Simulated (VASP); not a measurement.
The system is MgO2.

```
Mg O
1.0
     1.57848    0.91134    3.46190
    -1.57848    0.91134    3.46190
     0.00000   -1.82267    3.46190
Mg O
1 2
Direct
  0.00000 0.00000 0.00000
  0.42912 0.42912 0.42912
  0.57088 0.57088 0.57088
```

Base run:

* Program: VASP 6.6.1
* Functional: PBEsol
* Potentials or basis: VASP PAW PBE potentials, release 64 (Mg_sv, O)
* Cutoff: 600 eV
* k mesh: 6 × 6 × 6
* Occupations: methfessel-paxton, width 0.5 eV
* Spin: no spin polarisation

Its results: band gap on the k mesh 2.41 eV, direct; pressure 0.5 GPa; largest force 0.046 eV/Å.

Question: The run is repeated on the same cell with these changes: functional from PBEsol to r2SCAN; cutoff from 600 eV to 660 eV; occupations from methfessel-paxton, width 0.5 eV to gaussian, width 0.01 eV. What comes out?

Answer: Band gap on the k mesh 3.14 eV, direct; pressure 0.1 GPa; largest force 0.209 eV/Å.

Caveats: the PAW data sets were made with another functional, which shifts forces and pressure a little; the cutoff is under 1.25 times the usual one of these potentials, so pressure, stress and relaxed cells hold a basis-set (Pulay) error (some runs).

A k mesh can miss the band edges.

Checking the settings:

There is a fault in the input of one of the VASP runs behind these results (MgO2, PBEsol, 6×6×6 mesh, Mg_sv). ENCUT = 600 eV leaves little margin over the default cutoff (ENMAX) of the Mg_sv potential. An incomplete basis shows most in the stress, where it acts as a false pressure (Pulay stress), and so also in a relaxed cell. The usual choice for stresses is about 1.3 times the largest ENMAX.

The run was repeated with this line in the INCAR, and nothing else changed:

```
ENCUT = 650
```

|  | first run | second run |
| --- | --- | --- |
| pressure (GPa) | 0.52 | 0.23 |
| gap on the k mesh (eV) | 2.41 | 2.41 |
| largest force on an atom (eV/Å) | 0.046 | 0.037 |

With the change the pressure falls by 0.29 GPa. As far as this setting goes, the second run's values are the better ones. The other settings and the input cell are as before, and weren't tested.

Both runs used VASP 6.6.1, the later one in a build with local bug fixes that don't change this comparison. The second took 19 s on one core of an Intel Xeon 6975P-C, on a shared host.

Command line of the runs: `mpirun -np 1 vasp_std > vasp.out`
